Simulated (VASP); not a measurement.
# Mg8O9 (a cell with a defect) in VASP: notebook

Mg8O9 (a cell with a defect) is run at these levels: LDA; tasks: single point.

All numbers are computed with VASP 6.6.1; they aren't measurements. Logs are shortened: lines on timing, memory, paths and dates and some standing lists are left out, and cuts for length are marked.

### 1 The cell of the first run

The cell holds a defect, 17 atoms: a = 5.514 Å, b = 5.514 Å, c = 5.514 Å, α = 60.00°, β = 60.00°, γ = 60.00°.

### 2 Single point, LDA, collinear spin

The input, INCAR:

```
SYSTEM = Mg8O9
  ALGO = Normal
  EDIFF = 1E-6
  ENCUT = 520
  ISIF = 2
  ISMEAR = -1
  ISPIN = 2
  LASPH = .True.
  LCHARG = .False.
  LORBIT = 11
  LREAL = Auto
  LWAVE = .False.
  MAGMOM = 0 0 0 0 0 0 0 0 0 0 0 0 0 0 0 0 1
  NBANDS = 53
  NELM = 150
  PREC = Accurate
  SIGMA = 0.05
```

The input, KPOINTS:

```
k-points
0
Gamma
  2 2 2
  0 0 0
```

The input, POSCAR:

```
Mg8O9
1.0
    0.0000000000      3.8990000000      3.8990000000
    3.8990000000      0.0000000000      3.8990000000
    3.8990000000      3.8990000000      0.0000000000
Mg O
8 9
Direct
   -0.0047301498      0.0196302559     -0.0096788763
    0.0319368601     -0.0098696281      0.4959815733
    0.0318256289      0.5253419580     -0.0391854386
    0.0023038181      0.5125590219      0.4833802443
    0.5120698306      0.0028582680     -0.0264024027
    0.4824266433     -0.0099596606      0.4960453221
    0.4823247371      0.5254763918     -0.0392934047
    0.5191583970      0.4956854028      0.4664780806
    0.2571583281      0.2577753666      0.2283801311
    0.2572179597      0.2576956771      0.7284260772
    0.2571951145      0.7576540775      0.2284568228
    0.2570798961      0.7577803711      0.7283367933
    0.7571774868      0.1365363520      0.3495755399
    0.7571390713      0.2577983751      0.7284082889
    0.7571666517      0.7576302486      0.2285709271
    0.7572198214      0.7576695039      0.7285305477
    0.7570820050      0.3788500184      1.1071942740
```

Potentials or basis: VASP PAW LDA potentials, release 64 (Mg, O).

Started as:

```
$ cat potpaw_LDA.64/Mg/POTCAR potpaw_LDA.64/O/POTCAR > POTCAR
$ mpirun -np 1 vasp_std > vasp.out
```

OUTCAR:

```text
SYSTEM = Mg8O9
   EDIFF = 1E-6
   ENCUT = 520
   ISIF = 2
   ISMEAR = -1
   ISPIN = 2
   LASPH = .True.
   LORBIT = 11
   LREAL = Auto
   NELM = 150
   PREC = Accurate

 ion  position               nearest neighbor table
   1  0.995  0.020  0.990-  10 1.95  14 1.95  11 1.95  15 1.95  17 1.97  13 1.97  12 2.04   7 2.71
                             6 2.71   2 2.71   3 2.71   4 2.76   4 2.76   5 2.76   5 2.76   3 2.81
   2  0.032  0.990  0.496-  13 1.72  12 1.78   9 1.93  11 1.96  14 1.96  16 1.98   6 2.48   3 2.56
                            17 2.63   1 2.71   8 2.71   4 2.76   5 2.76   5 2.77   4 2.77   8 2.81
   3  0.032  0.525  0.961-  17 1.72  12 1.78   9 1.93  10 1.96  15 1.96  16 1.98   7 2.48   2 2.56
                            13 2.62   1 2.71   8 2.71   4 2.75   5 2.75   5 2.77   4 2.77   8 2.81
   4  0.002  0.513  0.483-  16 1.91  14 1.95  15 1.95  10 1.95  11 1.95   9 1.99   3 2.75   7 2.75
                             6 2.76   2 2.76   1 2.76   1 2.76   8 2.76   8 2.76   2 2.77   6 2.77
   5  0.512  0.003  0.974-  16 1.91  14 1.95  10 1.95  15 1.95  11 1.95   9 1.99   3 2.75   7 2.76
                             2 2.76   6 2.76   8 2.76   8 2.76   1 2.76   1 2.76   6 2.77   2 2.77
   6  0.482  0.990  0.496-  13 1.72  12 1.78   9 1.93  15 1.96  10 1.96  16 1.98   2 2.48   7 2.56
                            17 2.62   1 2.71   8 2.71   4 2.76   5 2.76   5 2.77   4 2.77   8 2.81
   7  0.482  0.525  0.961-  17 1.72  12 1.78   9 1.93  11 1.96  14 1.96  16 1.98   3 2.48   6 2.56
                            13 2.63   1 2.71   8 2.71   4 2.75   5 2.76   5 2.77   4 2.77   8 2.81
   8  0.519  0.496  0.466-  14 1.95  10 1.95  15 1.95  11 1.95  13 1.97  17 1.97  12 2.04   7 2.71
                             6 2.71   2 2.71   3 2.71   5 2.76   5 2.76   4 2.76   4 2.76   3 2.81
   9  0.257  0.258  0.228-   2 1.93   7 1.93   3 1.93   6 1.93   5 1.99   4 1.99
  10  0.257  0.258  0.728-   4 1.95   5 1.95   8 1.95   1 1.95   3 1.96   6 1.96
  11  0.257  0.758  0.228-   4 1.95   5 1.95   8 1.95   1 1.95   7 1.96   2 1.96
  12  0.257  0.758  0.728-   2 1.78   6 1.78   7 1.78   3 1.78   1 2.04   8 2.04
  13  0.757  0.137  0.350-  17 1.34   2 1.72   6 1.72   8 1.97   1 1.97   3 2.62   7 2.63
  14  0.757  0.258  0.728-   4 1.95   5 1.95   8 1.95   1 1.95   7 1.96   2 1.96
  15  0.757  0.758  0.229-   4 1.95   5 1.95   8 1.95   1 1.95   6 1.96   3 1.96
  16  0.757  0.758  0.729-   5 1.91   4 1.91   3 1.98   7 1.98   2 1.98   6 1.98
  17  0.757  0.379  0.107-  13 1.34   7 1.72   3 1.72   1 1.97   8 1.97   6 2.62   2 2.63

  LATTYP: Found a face centered cubic cell.
 ALAT       =     7.7980000000

  Lattice vectors:

 A1 = (   0.0000000000,   3.8990000000,   3.8990000000)
 A2 = (   3.8990000000,   0.0000000000,   3.8990000000)
 A3 = (   3.8990000000,   3.8990000000,   0.0000000000)

Analysis of symmetry for initial positions (statically):
=====================================================================
 Subroutine PRICEL returns:
 Original cell was already a primitive cell.

 Routine SETGRP: Setting up the symmetry group for a
 face centered cubic supercell.

 Subroutine GETGRP returns: Found  1 space group operations
 (whereof  1 operations were pure point group operations)
 out of a pool of 48 trial point group operations.

The static configuration has the point symmetry C_1 .

Analysis of symmetry for dynamics (positions and initial velocities):
=====================================================================
 Subroutine PRICEL returns:
 Original cell was already a primitive cell.

 Routine SETGRP: Setting up the symmetry group for a
 face centered cubic supercell.

 Subroutine GETGRP returns: Found  1 space group operations
 (whereof  1 operations were pure point group operations)
 out of a pool of 48 trial point group operations.

The dynamic configuration has the point symmetry C_1 .

Analysis of structural, dynamic, and magnetic symmetry:
=====================================================================
 Subroutine PRICEL returns:
 Original cell was already a primitive cell.

 Routine SETGRP: Setting up the symmetry group for a
 face centered cubic supercell.

 Subroutine GETGRP returns: Found  1 space group operations
 (whereof  1 operations were pure point group operations)
 out of a pool of 48 trial point group operations.

The overall configuration has the point symmetry C_1 .

 Subroutine INISYM returns: Found  1 space group operations
 (whereof  1 operations are pure point group operations),
 and found     1 'primitive' translations

----------------------------------------------------------------------------------------

                                     Primitive cell

[... 99 lines left out ...]
   LSORBIT =      F    spin-orbit coupling
   LASPH  =      T    aspherical Exc in radial PAW
   ENCUT  =  520.0 eV  38.22 Ry    6.18 a.u.  10.25 10.25 10.25*2*pi/ulx,y,z
   NELM   =    150;   NELMIN=  2; NELMDL= -5     # of ELM steps
   EDIFF  = 0.1E-05   stopping-criterion for ELM
   LREAL  =      T    real-space projection
   EDIFFG = 0.1E-04   stopping-criterion for IOM
   NSW    =      0    number of steps for IOM
   IBRION =     -1    ionic relax: 0-MD 1-quasi-New 2-CG
   NFREE  =      0    steps in history (QN), initial steepest desc. (CG)
   ISIF   =      2    stress and relaxation
   ISYM   =      2    0-nonsym 1-usesym 2-fastsym
   POTIM  = 0.5000    time-step for ionic-motion
   TEBEG  =    0.0;   TEEND  =   0.0 temperature during run
   PSTRESS=    0.0 pullay stress
   NELECT =      70.0000    total number of electrons
   NUPDOWN=      -1.0000    fix difference up-down
   EMIN   =  10.00;   EMAX   =-10.00  energy-range for DOS
   EFERMI =   0.00;   METHOD = LEGACY
   ISMEAR =    -1;   SIGMA  =   0.05  broadening in eV -4-tet -1-fermi 0-gaus
   EFERMI_NEDOS =   21; number of points for ismear=-14 and -15
   IALGO  =     38    algorithm
   IMIX   =      4    mixing-type and parameters
     AMIX     =   0.40;   BMIX     =  1.00
     AMIX_MAG =   1.60;   BMIX_MAG =  1.00
  volume/ion in A,a.u.               =       6.97        47.06
  Fermi-wavevector in a.u.,A,eV,Ry     =   1.373444  2.595433 25.665327  1.886348
  Thomas-Fermi vector in A             =   2.498960
   LORBIT       =     11    0 simple, 1 ext, 2 COOP (PROOUT), +10 PAW based schemes
   GGA     = CA    functional components
   LHFCALC =     F    Hartree Fock is set to
   AEXX    =    0.0000 exact exchange contribution
   IVDW    =     0    specifies the selected vdW correction
   LEPSILON=     F    determine dielectric tensor
   LRPA    =     F    only Hartree local field effects (RPA)
 spin polarized calculation
  energy-cutoff  :      520.00
  volume of cell :      118.55
 maximum number of plane-waves:      3250
 NGX is ok and might be reduce to    42
   NGX = 21   NGY = 21   NGZ = 21

 number of electron      69.9999993 magnetization       0.0000056

 number of electron      69.9999993 magnetization      -0.0000169

 Free energy of the ion-electron system (eV)
  ---------------------------------------------------
  ext. energy  EPLUGINS =         0.00000000
  ---------------------------------------------------
  free energy    TOTEN  =      -103.05259616 eV

  energy without entropy =     -103.05259616  energy(sigma->0) =     -103.05259616

 E-fermi :   8.0460     XC(G=0): -13.0406

 val. band max:        6.8578822536   @ k =   0.0000   0.5000   0.5000
 cond. band min:      12.6170706998   @ k =   0.0000   0.0000   0.0000
 fundamental gap:      5.7591884462
 Fermi energy:         8.0459764222

 spin component 1

 k-point     1 :       0.0000    0.0000    0.0000
  band No.  band energies     occupation
      1     -17.7377      1.00000
      2     -12.9128      1.00000
      3     -11.5638      1.00000
      4     -10.9664      1.00000
      5     -10.7649      1.00000
      6     -10.7495      1.00000
[... 389 lines left out ...]
     46      17.9470      0.00000
     47      17.9751      0.00000
 Fermi energy:         8.0459764222

 spin component 2

 k-point     1 :       0.0000    0.0000    0.0000
  band No.  band energies     occupation
      1     -17.7378      1.00000
      2     -12.9128      1.00000
      3     -11.5638      1.00000
      4     -10.9664      1.00000
      5     -10.7649      1.00000
      6     -10.7495      1.00000
[... 389 lines left out ...]
     46      17.9470      0.00000
     47      17.9751      0.00000
 [bands above 47 left out]

------------------------ aborting loop because EDIFF is reached ----------------------------------------

  FORCE on cell =-STRESS in cart. coord.  units (eV):
  Direction    XX          YY          ZZ          XY          YZ          ZX
  --------------------------------------------------------------------------------------
  -------------------------------------------------------------------------------------
  Total       43.6419252     67.1534802     67.1061811     -0.0072594     -1.3303441      0.0120196
  in kB      589.8271805    907.5893810    906.9501259     -0.0981113    -17.9798002      0.1624469
  external PRESSURE =     801.4555625 kB  Pullay stress =       0.0000000 kB

 VOLUME and BASIS-vectors are now :
 -----------------------------------------------------------------------------
  energy-cutoff  :      520.00
  volume of cell :      118.55
      direct lattice vectors                 reciprocal lattice vectors
     0.000000000  3.899000000  3.899000000    -0.128238010  0.128238010  0.128238010
     3.899000000  0.000000000  3.899000000     0.128238010 -0.128238010  0.128238010
     3.899000000  3.899000000  0.000000000     0.128238010  0.128238010 -0.128238010

 POSITION                                       TOTAL-FORCE (eV/Angst)
 -----------------------------------------------------------------------------------
      3.93780      7.74182      3.95710         0.024332      0.000623     -0.002075
      5.79435      2.05835      3.98504         0.000212      0.037164      0.019498
      5.79452      3.87030      2.17240         0.000479      0.023693      0.046145
      3.88317      1.89368      2.00745        -0.004336     -0.002542      0.002881
      3.80720      5.79262      2.00770        -0.001641     -0.003131     -0.001294
      5.79425      3.81506      5.74115         0.002566     -0.019463     -0.034873
[... 9 lines left out ...]
      5.79469      5.79294      5.90655         0.001704     -0.013918      0.004292
      1.89509      3.36981      4.42900         0.001392     -0.290194      0.302079
 -----------------------------------------------------------------------------------
    total drift:                                0.014844      0.015355     -0.013126

  FREE ENERGIE OF THE ION-ELECTRON SYSTEM (eV)
  ---------------------------------------------------
  free  energy   TOTEN  =      -103.0525961592 eV

  energy  without entropy=     -103.0525961592  energy(sigma->0) =     -103.05259616

 total charge

# of ion       s       p       d       tot
------------------------------------------
    1        0.187   0.275   0.146   0.608
    2        0.227   0.350   0.188   0.764
    3        0.227   0.349   0.188   0.764
    4        0.195   0.285   0.142   0.622
    5        0.195   0.284   0.142   0.622
    6        0.227   0.349   0.188   0.764
[... 9 lines left out ...]
   16        1.543   3.697   0.000   5.241
   17        1.600   3.698   0.000   5.298
--------------------------------------------------
tot         15.664  35.848   1.328  52.840

 magnetization (x)

# of ion       s       p       d       tot
------------------------------------------
    1       -0.000   0.000   0.000   0.000
    2       -0.000  -0.000  -0.000  -0.000
    3        0.000   0.000   0.000   0.000
    4        0.000   0.000   0.000   0.000
    5        0.000   0.000   0.000   0.000
    6       -0.000  -0.000  -0.000  -0.000
[... 9 lines left out ...]
   16        0.000   0.000   0.000   0.000
   17       -0.000  -0.000   0.000  -0.000
--------------------------------------------------
tot         -0.000  -0.000   0.000  -0.000
```

Wall time 1.9 min (1 thread of AMD EPYC 9R45 (Zen 5), shared host); peak memory 0.23 GiB.

Results:

- Free energy: -103.0526 eV
- Pressure: 80.1 GPa
- Largest force: 0.424 eV/Å
- Band gap on the k mesh: 5.76 eV
- Net moment: 0.00 μB per cell
- Valence electrons inside the program's atomic spheres: Mg 0.61, 0.76, 0.62; O 5.23, 5.34, 5.30, 5.24

Forces on the atoms (eV/Å):
```
Mg   0.024  0.001 -0.002
Mg   0.000  0.037  0.019
Mg   0.000  0.024  0.046
Mg  -0.004 -0.003  0.003
Mg  -0.002 -0.003 -0.001
Mg   0.003 -0.019 -0.035
Mg  -0.001 -0.038 -0.022
Mg  -0.018 -0.003  0.001
O    0.000  0.003 -0.003
O    0.000  0.002 -0.006
O    0.003 -0.005  0.003
O    0.003  0.014 -0.006
O   -0.002  0.297 -0.302
O   -0.005  0.004 -0.005
O   -0.005 -0.007  0.003
O    0.002 -0.014  0.004
O    0.001 -0.290  0.302
```

Stress tensor (GPa, compression positive):
```
58.98 -0.01  0.02
-0.01 90.76 -1.80
 0.02 -1.80 90.70
```

Levels at points of the mesh, in eV from the valence-band top:
Spin up:
| k point | band 31 | band 32 | band 33 | band 34 | band 35 | band 36 | band 37 | band 38 | band 39 | band 40 |
| --- | --- | --- | --- | --- | --- | --- | --- | --- | --- | --- |
| (0.00, 0.00, 0.00) | -2.08 | -1.94 | -1.56 | -1.54 | -1.45 | 5.76 | 6.98 | 7.17 | 7.32 | 7.42 |
| (0.50, 0.00, 0.00) | -2.13 | -1.94 | -1.89 | -1.81 | -0.29 | 7.51 | 7.55 | 8.17 | 8.86 | 8.97 |
| (0.00, 0.50, 0.00) | -2.07 | -1.98 | -1.24 | -0.91 | -0.82 | 6.12 | 7.66 | 7.74 | 8.79 | 8.97 |
| (0.00, 0.00, 0.50) | -2.07 | -1.98 | -1.24 | -0.91 | -0.81 | 6.12 | 7.66 | 7.74 | 8.79 | 8.97 |
| (0.50, 0.50, 0.50) | -2.13 | -1.93 | -1.89 | -1.81 | -0.29 | 7.51 | 7.55 | 8.17 | 8.86 | 8.97 |
| (0.50, 0.50, 0.00) | -2.48 | -2.05 | -1.27 | -0.84 | -0.75 | 6.15 | 9.02 | 9.12 | 9.60 | 9.64 |
| (0.00, 0.50, 0.50) | -2.35 | -2.24 | -2.23 | -0.68 | 0.00 | 7.50 | 8.88 | 9.09 | 9.42 | 9.75 |
| (0.50, 0.00, 0.50) | -2.48 | -2.05 | -1.27 | -0.84 | -0.75 | 6.15 | 9.02 | 9.12 | 9.60 | 9.64 |
Spin down:
| k point | band 33 | band 34 | band 35 | band 36 | band 37 | band 38 |
| --- | --- | --- | --- | --- | --- | --- |
| (0.00, 0.00, 0.00) | -1.56 | -1.54 | -1.45 | 5.76 | 6.98 | 7.17 |
| (0.50, 0.00, 0.00) | -1.89 | -1.81 | -0.29 | 7.51 | 7.55 | 8.17 |
| (0.00, 0.50, 0.00) | -1.24 | -0.91 | -0.82 | 6.12 | 7.66 | 7.74 |
| (0.00, 0.00, 0.50) | -1.24 | -0.91 | -0.81 | 6.12 | 7.66 | 7.74 |
| (0.50, 0.50, 0.50) | -1.89 | -1.81 | -0.29 | 7.51 | 7.55 | 8.17 |
| (0.50, 0.50, 0.00) | -1.27 | -0.84 | -0.75 | 6.15 | 9.02 | 9.12 |
| (0.00, 0.50, 0.50) | -2.23 | -0.68 | 0.00 | 7.50 | 8.88 | 9.09 |
| (0.50, 0.00, 0.50) | -1.27 | -0.84 | -0.75 | 6.15 | 9.02 | 9.12 |

Caveat: the k points lie up to 0.70 Å⁻¹ apart.

### 3 Single point, LDA, collinear spin

INCAR: that of step 2 with these lines changed.

```diff
@@ -4,2 +4,3 @@
   ENCUT = 520
+  GGA_COMPAT = .False.
   ISIF = 2
@@ -13,4 +14,4 @@
   MAGMOM = 0 0 0 0 0 0 0 0 0 0 0 0 0 0 0 0 1
-  NBANDS = 53
-  NELM = 150
+  NBANDS = 85
+  NELM = 200
   PREC = Accurate
```

KPOINTS is that of step 2.

POSCAR is that of step 2.

Potentials or basis: VASP PAW LDA potentials, release 64 (Mg_sv, O).

Started as:

```
$ cat potpaw_LDA.64/Mg_sv/POTCAR potpaw_LDA.64/O/POTCAR > POTCAR
$ mpirun -np 1 vasp_std > vasp.out
```

It took 2.1 min on 1 thread of Intel Xeon 6975P-C (Granite Rapids), shared host; peak memory 0.27 GiB.

It converged, with:

```
Free energy                                           : -100.7149 eV
Largest force                                         : 0.491 eV/Å
Band gap on the k mesh                                : 5.79 eV
Net moment                                            : 0.00 μB per cell
Valence electrons inside the program's atomic spheres : Mg 8.22, 8.30, 8.23; O 5.22, 5.23, 5.34, 5.30, 5.24
```

Forces on the atoms (eV/Å):
```
Mg  -0.030  0.000 -0.002
Mg   0.000  0.031  0.026
Mg   0.000  0.031  0.041
Mg  -0.024 -0.004  0.005
Mg   0.018 -0.003 -0.001
Mg   0.002 -0.026 -0.029
Mg  -0.001 -0.033 -0.030
Mg   0.035 -0.004  0.001
O    0.001  0.004 -0.004
O    0.000  0.002 -0.006
O    0.003 -0.004  0.003
O    0.003  0.014 -0.006
O   -0.002  0.345 -0.349
O   -0.005  0.004 -0.006
O   -0.005 -0.007  0.003
O    0.002 -0.014  0.004
O    0.002 -0.337  0.348
```

Levels at points of the mesh, in eV from the valence-band top:
Spin up:
```
           k point  band 65  band 66  band 67  band 68  band 69  band 70
(0.00, 0.00, 0.00)    -1.54    -1.52    -1.43     5.79     7.00     7.20
(0.50, 0.00, 0.00)    -1.88    -1.81    -0.29     7.50     7.58     8.18
(0.00, 0.50, 0.00)    -1.24    -0.91    -0.82     6.11     7.68     7.77
(0.00, 0.00, 0.50)    -1.24    -0.91    -0.82     6.11     7.68     7.77
(0.50, 0.50, 0.50)    -1.88    -1.81    -0.29     7.50     7.58     8.18
(0.50, 0.50, 0.00)    -1.27    -0.85    -0.75     6.14     9.05     9.14
(0.00, 0.50, 0.50)    -2.22    -0.68     0.00     7.49     8.90     9.12
(0.50, 0.00, 0.50)    -1.27    -0.84    -0.75     6.14     9.05     9.14
```
Spin down:
| k point | band 63 | band 64 | band 65 | band 66 | band 67 | band 68 | band 69 | band 70 | band 71 | band 72 |
| --- | --- | --- | --- | --- | --- | --- | --- | --- | --- | --- |
| (0.00, 0.00, 0.00) | -2.08 | -1.94 | -1.54 | -1.52 | -1.43 | 5.79 | 7.00 | 7.20 | 7.34 | 7.43 |
| (0.50, 0.00, 0.00) | -2.11 | -1.93 | -1.88 | -1.81 | -0.29 | 7.50 | 7.58 | 8.18 | 8.88 | 9.00 |
| (0.00, 0.50, 0.00) | -2.05 | -1.97 | -1.24 | -0.91 | -0.82 | 6.11 | 7.68 | 7.77 | 8.81 | 8.99 |
| (0.00, 0.00, 0.50) | -2.05 | -1.97 | -1.24 | -0.91 | -0.82 | 6.11 | 7.68 | 7.77 | 8.81 | 8.99 |
| (0.50, 0.50, 0.50) | -2.11 | -1.93 | -1.88 | -1.81 | -0.29 | 7.50 | 7.58 | 8.18 | 8.88 | 9.00 |
| (0.50, 0.50, 0.00) | -2.45 | -2.04 | -1.27 | -0.84 | -0.75 | 6.14 | 9.05 | 9.14 | 9.62 | 9.67 |
| (0.00, 0.50, 0.50) | -2.32 | -2.22 | -2.22 | -0.68 | 0.00 | 7.49 | 8.90 | 9.12 | 9.45 | 9.78 |
| (0.50, 0.00, 0.50) | -2.45 | -2.04 | -1.27 | -0.84 | -0.75 | 6.14 | 9.05 | 9.14 | 9.62 | 9.67 |

Caveat: the k points lie up to 0.70 Å⁻¹ apart; the cutoff is under 1.25 times the usual one of these potentials, so pressure, stress and relaxed cells hold a basis-set (Pulay) error.

Refining the calculation:

A setting needs another look in one of the VASP runs behind these results (Mg8O9, LDA, 2×2×2 mesh, Mg_sv). ENCUT = 520 eV leaves little margin over the default cutoff (ENMAX) of the Mg_sv potential. An incomplete basis shows most in the stress, where it acts as a false pressure (Pulay stress), and so also in a relaxed cell. The usual choice for stresses is about 1.3 times the largest ENMAX.

The run was repeated with this line in the INCAR, all else as before:

```
ENCUT = 650
```

|  | first run | second run |
| --- | --- | --- |
| pressure (GPa) | 80.95 | 82.09 |
| gap on the k mesh (eV) | 5.79 | 5.79 |
| largest force on an atom (eV/Å) | 0.491 | 0.481 |

With the change the pressure rises by 1.14 GPa. As far as this setting goes, the second run's values are the better ones. The other settings and the input cell are as before, and weren't tested.

Both runs used VASP 6.6.1, the later one in a build with local bug fixes that don't change this comparison. The second took 285 s on one core of an Intel Xeon 6975P-C, on a shared host.
